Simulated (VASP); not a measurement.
# Al3C4 (P4/mmm) in VASP: a series of runs

Runs on Al3C4. Level: PBE. Tasks: single point, relaxation of cell and atoms.

Everything below comes from runs of VASP 6.6.1. Logs are shortened: lines on timing, memory, paths and dates and some standing lists are left out, and cuts for length are marked.

## Step 1: The cell of the first run

Symmetry: P4/mmm, No. 123, tetragonal system. Conventional cell: a = 4.140 Å, b = 4.140 Å, c = 4.783 Å, α = 90.00°, β = 90.00°, γ = 90.00°. Al (site symmetry 4mm) has 4 C at 2.20 Å and 2 Al at 2.30 to 2.49 Å within 2.9 Å. Within 3.4 Å of Al (site symmetry 4/mmm) lie 8 C at 2.61 Å and 8 Al at 3.18 Å. Within 2.0 Å of C (site symmetry m2m) lie 2 C at 1.49 Å.

The cell was built from a structure type or drawn by symmetry, and may not be a known phase.

## Step 2: Single point, PBE

Input file INCAR:

```
SYSTEM = Al3C4
PREC     = Accurate       ! precision mode
ENCUT    = 520            ! plane-wave cutoff, eV
EDIFF    = 1E-6           ! SCF threshold, eV
ISMEAR   = 0              ! smearing method
SIGMA    = 0.1            ! smearing width, eV
LREAL    = .False.        ! projectors in reciprocal space
LASPH    = .True.         ! aspherical terms in the spheres
NELM     = 60             ! most SCF steps
ALGO     = Normal         ! electronic algorithm
ISIF     = 2              ! what is computed and relaxed
LWAVE    = .False.        ! write WAVECAR
LCHARG   = .True.         ! write CHGCAR
GGA      = PE             ! functional
LELF     = .True.         ! ELF
LVHAR    = .True.       
NBANDS   = 22             ! bands
```

Input file KPOINTS:

```
regular mesh
0
Gamma
  4 4 4
  0 0 0
```

Input file POSCAR:

```
Al3C4
1.0
    4.1396000705      0.0000000000      0.0000000000
    0.0000000000      4.1396000705      0.0000000000
    0.0000000000      0.0000000000      4.7833101915
Al C
3 4
Direct
    0.0000000000      0.0000000000      0.2599463490
    0.0000000000      0.0000000000      0.7400536510
    0.5000000000      0.5000000000      0.0000000000
    0.3203806562      0.3203806562      0.5000000000
    0.6796193438      0.6796193438      0.5000000000
    0.6796193438      0.3203806562      0.5000000000
    0.3203806562      0.6796193438      0.5000000000
```

Potentials or basis: VASP PAW PBE potentials, release 64 (Al, C).

On the command line:

```bash
> cat potpaw_PBE.64/Al/POTCAR potpaw_PBE.64/C/POTCAR > POTCAR
> mpirun -np 1 vasp_std > vasp.out
```

OUTCAR:

```text
SYSTEM = Al3C4
   PREC = Accurate
   ENCUT = 520
   EDIFF = 1E-6
   ISMEAR = 0
   LREAL = .False.
   LASPH = .True.
   NELM = 60
   ISIF = 2
   GGA = PE

 ion  position               nearest neighbor table
   1  0.000  0.000  0.260-   4 2.20   5 2.20   6 2.20   7 2.20   2 2.30   2 2.49   3 3.18   3 3.18
                             3 3.18   3 3.18
   2  0.000  0.000  0.740-   4 2.20   5 2.20   6 2.20   7 2.20   1 2.30   1 2.49   3 3.18   3 3.18
                             3 3.18   3 3.18
   3  0.500  0.500  0.000-   4 2.61   5 2.61   6 2.61   7 2.61   4 2.61   5 2.61   6 2.61   7 2.61
                             1 3.18   2 3.18   1 3.18   2 3.18   1 3.18   2 3.18   1 3.18   2 3.18
   4  0.320  0.320  0.500-   6 1.49   7 1.49   1 2.20   2 2.20   3 2.61   3 2.61
   5  0.680  0.680  0.500-   6 1.49   7 1.49   1 2.20   2 2.20   3 2.61   3 2.61
   6  0.680  0.320  0.500-   4 1.49   5 1.49   1 2.20   2 2.20   3 2.61   3 2.61
   7  0.320  0.680  0.500-   4 1.49   5 1.49   1 2.20   2 2.20   3 2.61   3 2.61

  LATTYP: Found a simple tetragonal cell.
 ALAT       =     4.1396000705
 C/A-ratio  =     1.1555005580

  Lattice vectors:

 A1 = (   4.1396000705,   0.0000000000,   0.0000000000)
 A2 = (   0.0000000000,   4.1396000705,   0.0000000000)
 A3 = (   0.0000000000,   0.0000000000,   4.7833101915)

Analysis of symmetry for initial positions (statically):
=====================================================================
 Subroutine PRICEL returns:
 Original cell was already a primitive cell.

 Routine SETGRP: Setting up the symmetry group for a
 simple tetragonal supercell.

 Subroutine GETGRP returns: Found 16 space group operations
 (whereof 16 operations were pure point group operations)
 out of a pool of 16 trial point group operations.

The static configuration has the point symmetry D_4h.

Analysis of symmetry for dynamics (positions and initial velocities):
=====================================================================
 Subroutine PRICEL returns:
 Original cell was already a primitive cell.

 Routine SETGRP: Setting up the symmetry group for a
 simple tetragonal supercell.

 Subroutine GETGRP returns: Found 16 space group operations
 (whereof 16 operations were pure point group operations)
 out of a pool of 16 trial point group operations.

The dynamic configuration has the point symmetry D_4h.

 Subroutine INISYM returns: Found 16 space group operations
 (whereof 16 operations are pure point group operations),
 and found     1 'primitive' translations

----------------------------------------------------------------------------------------

                                     Primitive cell

  volume of cell :      81.9682

  direct lattice vectors                    reciprocal lattice vectors
     4.139600071  0.000000000  0.000000000     0.241569230  0.000000000  0.000000000
     0.000000000  4.139600071  0.000000000     0.000000000  0.241569230  0.000000000
     0.000000000  0.000000000  4.783310192     0.000000000  0.000000000  0.209060245

  length of vectors
     4.139600071  4.139600071  4.783310192     0.241569230  0.241569230  0.209060245

  position of ions in fractional coordinates (direct lattice)
     0.000000000  0.000000000  0.259946349
     0.000000000  0.000000000  0.740053651
     0.500000000  0.500000000  0.000000000
     0.320380656  0.320380656  0.500000000
     0.679619344  0.679619344  0.500000000
     0.679619344  0.320380656  0.500000000
     0.320380656  0.679619344  0.500000000

  ion indices of the primitive-cell ions
   primitive index   ion index
                 1           1
                 2           2
                 3           3
                 4           4
                 5           5
                 6           6
                 7           7

----------------------------------------------------------------------------------------

 KPOINTS: regular mesh

Automatic generation of k-mesh.
 Grid dimensions read from file:
 generate k-points for:    4    4    4

 Generating k-lattice:

  Cartesian coordinates                     Fractional coordinates (reciprocal lattice)
     0.060392307  0.000000000  0.000000000     0.250000000  0.000000000  0.000000000
     0.000000000  0.060392307  0.000000000     0.000000000  0.250000000  0.000000000
     0.000000000  0.000000000  0.052265061     0.000000000  0.000000000  0.250000000

  Length of vectors
     0.060392307  0.060392307  0.052265061

  Shift w.r.t. Gamma in fractional coordinates (k-lattice)
     0.000000000  0.000000000  0.000000000

 Subroutine IBZKPT returns following result:
 ===========================================

 Found     18 irreducible k-points:

 Following reciprocal coordinates:
            Coordinates               Weight
  0.000000  0.000000  0.000000      1.000000
  0.250000  0.000000  0.000000      4.000000
  0.500000  0.000000  0.000000      2.000000
  0.250000  0.250000  0.000000      4.000000
  0.500000  0.250000  0.000000      4.000000
  0.500000  0.500000  0.000000      1.000000
[... 10 lines left out ...]
  0.500000  0.250000  0.500000      4.000000
  0.500000  0.500000  0.500000      1.000000
   k-points           NKPTS =     18   k-points in BZ     NKDIM =     18   number of bands    NBANDS=     22
   number of dos      NEDOS =    301   number of ions     NIONS =      7
   total plane-waves  NPLWV =  36864
   dimension x,y,z NGX =    32 NGY =   32 NGZ =   36
   dimension x,y,z NGXF=    64 NGYF=   64 NGZF=   72
   ions per type =               3   4
   NGX,Y,Z   is equivalent  to a cutoff of  12.85, 12.85, 12.51 a.u.
   NGXF,Y,Z  is equivalent  to a cutoff of  25.70, 25.70, 25.02 a.u.
 SYSTEM =  Al3C4
   PREC   = accura    normal or accurate (medium, high low for compatibility)
   ISTART =      0    job   : 0-new  1-cont  2-samecut
   ICHARG =      2    charge: 1-file 2-atom 10-const
   ISPIN  =      1    spin polarized calculation?
   LNONCOLLINEAR =      F non collinear calculations
   LSORBIT =      F    spin-orbit coupling
   LASPH  =      T    aspherical Exc in radial PAW
   ENCUT  =  520.0 eV  38.22 Ry    6.18 a.u.   7.70  7.70  8.89*2*pi/ulx,y,z
   NELM   =     60;   NELMIN=  2; NELMDL= -5     # of ELM steps
   EDIFF  = 0.1E-05   stopping-criterion for ELM
   LREAL  =      F    real-space projection
   EDIFFG = 0.1E-04   stopping-criterion for IOM
   NSW    =      0    number of steps for IOM
   IBRION =     -1    ionic relax: 0-MD 1-quasi-New 2-CG
   NFREE  =      0    steps in history (QN), initial steepest desc. (CG)
   ISIF   =      2    stress and relaxation
   ISYM   =      2    0-nonsym 1-usesym 2-fastsym
   POTIM  = 0.5000    time-step for ionic-motion
   TEBEG  =    0.0;   TEEND  =   0.0 temperature during run
   PSTRESS=    0.0 pullay stress
   NELECT =      25.0000    total number of electrons
   NUPDOWN=      -1.0000    fix difference up-down
   EMIN   =  10.00;   EMAX   =-10.00  energy-range for DOS
   EFERMI =   0.00;   METHOD = LEGACY
   ISMEAR =     0;   SIGMA  =   0.10  broadening in eV -4-tet -1-fermi 0-gaus
   EFERMI_NEDOS =   21; number of points for ismear=-14 and -15
   IALGO  =     38    algorithm
   IMIX   =      4    mixing-type and parameters
     AMIX     =   0.40;   BMIX     =  1.00
     AMIX_MAG =   1.60;   BMIX_MAG =  1.00
  volume/ion in A,a.u.               =      11.71        79.02
  Fermi-wavevector in a.u.,A,eV,Ry     =   1.101978  2.082437 16.522320  1.214356
  Thomas-Fermi vector in A             =   2.238414
   LORBIT       =      0    0 simple, 1 ext, 2 COOP (PROOUT), +10 PAW based schemes
   GGA     = PE    functional components
   LHFCALC =     F    Hartree Fock is set to
   AEXX    =    0.0000 exact exchange contribution
   IVDW    =     0    specifies the selected vdW correction
   LEPSILON=     F    determine dielectric tensor
   LRPA    =     F    only Hartree local field effects (RPA)
 non-spin polarized calculation
 Gauss-broadening in eV      SIGMA  =   0.10
  energy-cutoff  :      520.00
  volume of cell :       81.97
 maximum number of plane-waves:      2234
 NGX is ok and might be reduce to    32
   NGX = 15   NGY = 15   NGZ = 17

 number of electron      25.0000003 magnetization

 Free energy of the ion-electron system (eV)
  ---------------------------------------------------
  ext. energy  EPLUGINS =         0.00000000
  ---------------------------------------------------
  free energy    TOTEN  =       -41.87024254 eV

  energy without entropy =      -41.85346912  energy(sigma->0) =      -41.86185583

 E-fermi :   6.7315     XC(G=0): -10.5289

 val. band max:        6.7256750383   @ k =   0.5000   0.0000   0.5000
 cond. band min:       6.7559200285   @ k =   0.5000   0.2500   0.2500
 fundamental gap:      0.0302449902
 Fermi energy:         6.7315099679

 k-point     1 :       0.0000    0.0000    0.0000
  band No.  band energies     occupation
      1     -11.3331      2.00000
      2      -3.3954      2.00000
      3      -3.3954      2.00000
      4      -3.1940      2.00000
      5      -0.7883      2.00000
      6      -0.0653      2.00000
[... 14 lines left out ...]
     21      14.7855      0.00000
     22      15.4895      0.00000

 k-point     2 :       0.2500    0.0000    0.0000
  band No.  band energies     occupation
      1     -11.1778      2.00000
      2      -5.1825      2.00000
      3      -3.2224      2.00000
      4      -1.6634      2.00000
      5      -0.4678      2.00000
      6       0.8046      2.00000
[... 14 lines left out ...]
     21      13.6185      0.00000
     22      14.4043      0.00000

 k-point     3 :       0.5000    0.0000    0.0000
  band No.  band energies     occupation
      1     -10.9997      2.00000
      2      -6.0272      2.00000
      3      -3.0154      2.00000
      4      -0.7007      2.00000
      5      -0.0203      2.00000
      6       0.6800      2.00000
[... 14 lines left out ...]
     21      12.7835      0.00000
     22      15.0504      0.00000
[... 326 lines left out ...]
 k-point    17 :       0.5000    0.2500    0.5000
  band No.  band energies     occupation
      1     -10.8342      2.00000
      2      -5.5237      2.00000
      3      -4.2109      2.00000
      4      -1.4467      2.00000
      5      -1.0023      2.00000
      6       0.6408      2.00000
[... 14 lines left out ...]
     21      13.7525      0.00000
     22      14.3791      0.00000

 k-point    18 :       0.5000    0.5000    0.5000
  band No.  band energies     occupation
      1     -10.7042      2.00000
      2      -4.9752      2.00000
      3      -4.9752      2.00000
      4      -2.7748      2.00000
      5      -0.5170      2.00000
      6       1.7897      2.00000
[... 14 lines left out ...]
     21      13.5454      0.00000
     22      14.0865      0.00000

------------------------ aborting loop because EDIFF is reached ----------------------------------------

  FORCE on cell =-STRESS in cart. coord.  units (eV):
  Direction    XX          YY          ZZ          XY          YZ          ZX
  --------------------------------------------------------------------------------------
  -------------------------------------------------------------------------------------
  Total        0.1669861      0.1669861     -0.0378253      0.0000000     -0.0000000      0.0000000
  in kB        3.2639659      3.2639659     -0.7393458      0.0000000     -0.0000000      0.0000000
  external PRESSURE =       1.9295287 kB  Pullay stress =       0.0000000 kB

 VOLUME and BASIS-vectors are now :
 -----------------------------------------------------------------------------
  energy-cutoff  :      520.00
  volume of cell :       81.97
      direct lattice vectors                 reciprocal lattice vectors
     4.139600071  0.000000000  0.000000000     0.241569230  0.000000000  0.000000000
     0.000000000  4.139600071  0.000000000     0.000000000  0.241569230  0.000000000
     0.000000000  0.000000000  4.783310192     0.000000000  0.000000000  0.209060245

 POSITION                                       TOTAL-FORCE (eV/Angst)
 -----------------------------------------------------------------------------------
      0.00000      0.00000      1.24340         0.000000      0.000000     -0.000197
      0.00000      0.00000      3.53991         0.000000      0.000000      0.000197
      2.06980      2.06980      0.00000         0.000000      0.000000     -0.000000
      1.32625      1.32625      2.39166        -0.062944     -0.062944      0.000000
      2.81335      2.81335      2.39166         0.062944      0.062944     -0.000000
      2.81335      1.32625      2.39166         0.062944     -0.062944     -0.000000
      1.32625      2.81335      2.39166        -0.062944      0.062944      0.000000
 -----------------------------------------------------------------------------------
    total drift:                               -0.000000     -0.000000     -0.000000

  FREE ENERGIE OF THE ION-ELECTRON SYSTEM (eV)
  ---------------------------------------------------
  free  energy   TOTEN  =       -41.8702425350 eV

  energy  without entropy=      -41.8534691178  energy(sigma->0) =      -41.86185583
```

It took 14 s on 1 thread of AMD EPYC 9R45 (Zen 5), shared host; peak memory 0.15 GiB.

Results:

```yaml
Free_energy: -41.8702 eV
Pressure: 0.2 GPa
Largest_force: 0.089 eV/Å
Band_gap_on_the_k_mesh: zero (an odd number of electrons rules out a gap without spin polarisation)
```

Forces in eV/Å, atoms in the order of the input:
```
Al   0.000  0.000  0.000
Al   0.000  0.000  0.000
Al   0.000  0.000  0.000
C   -0.063 -0.063  0.000
C    0.063  0.063  0.000
C    0.063 -0.063  0.000
C   -0.063  0.063  0.000
```

Caveat: the k points lie up to 0.38 Å⁻¹ apart, too coarse for converged energies and pressures of a metal.

## Step 3: Single point, PBE

This run uses another cell than the first one, of 12.42 Å³/atom.

Input file INCAR:

```
PREC     = Accurate       # precision mode
ENCUT    = 520            # plane-wave cutoff, eV
EDIFF    = 1E-6           # SCF threshold, eV
ISMEAR   = 0              # smearing method
SIGMA    = 0.1            # smearing width, eV
LREAL    = F              # projectors in reciprocal space
LASPH    = T              # aspherical terms in the spheres
NELM     = 80             # most SCF steps
ALGO     = Normal         # electronic algorithm
ISIF     = 2              # what is computed and relaxed
LWAVE    = F              # write WAVECAR
LCHARG   = F              # write CHGCAR
GGA      = PE             # functional
NBANDS   = 22             # bands
```

Input file KPOINTS:

```
regular mesh
0
Gamma
  4 4 4
```

Input file POSCAR:

```
Al3C4
1.0
    3.9112435800      0.0000000000      0.0000000000
    0.0000000000      3.9112435800      0.0000000000
    0.0000000000      0.0000000000      5.6853657000
Al C
3 4
Direct
    0.0000000000      0.0000000000      0.2387065300
    0.0000000000      0.0000000000      0.7612934700
    0.5000000000      0.5000000000      0.0000000000
    0.3176324500      0.3176324500      0.5000000000
    0.6823675500      0.6823675500      0.5000000000
    0.6823675500      0.3176324500      0.5000000000
    0.3176324500      0.6823675500      0.5000000000
```

Potentials or basis: VASP PAW PBE potentials, release 64 (Al, C).

On the command line:

```bash
> cat potpaw_PBE.64/Al/POTCAR potpaw_PBE.64/C/POTCAR > POTCAR
> mpirun -np 1 vasp_std > vasp.out
```

It took 15 s on 1 thread of AMD EPYC 9R45 (Zen 5), shared host; peak memory 0.16 GiB.

It converged, with:

- Free energy: -40.5413 eV
- Pressure: -2.1 GPa
- Largest force: 2.685 eV/Å
- Band gap on the k mesh: zero (an odd number of electrons rules out a gap without spin polarisation)

Forces in eV/Å, atoms in the order of the input:
```
Al   0.000  0.000  1.678
Al   0.000  0.000 -1.678
Al   0.000  0.000  0.000
C   -1.899 -1.899  0.000
C    1.899  1.899  0.000
C    1.899 -1.899  0.000
C   -1.899  1.899  0.000
```

Stress tensor (GPa, compression positive):
```
  5.42   0.00   0.00
  0.00   5.42   0.00
  0.00   0.00 -17.03
```

Levels at points of the mesh, in eV from the Fermi level:
```tsv
k point	band 11	band 12	band 13	band 14	band 15	band 16
(0.00, 0.00, 0.00)	-0.99	-0.99	0.64	1.08	1.43	1.43
(0.50, 0.00, 0.00)	-3.40	0.06	1.71	2.44	2.95	3.58
(0.50, 0.50, 0.00)	-2.42	-2.42	-1.83	-1.52	-0.04	-0.04
(0.00, 0.00, 0.50)	-1.60	-1.11	-1.11	0.79	2.82	2.82
(0.50, 0.00, 0.50)	-1.35	-0.29	0.94	1.35	1.37	1.91
(0.50, 0.50, 0.50)	-1.39	-0.66	-0.66	0.67	0.67	1.42
```

Caveat: the k points lie up to 0.40 Å⁻¹ apart, too coarse for converged energies and pressures of a metal; forces of over 1 eV/Å act on the atoms, so gaps and moduli don't describe the material at rest.

[end of part 1 of 2]

The «fundamental gap» in VASP's log is the distance between the sampled levels on either side of the Fermi energy, which even a metal has on a finite mesh.
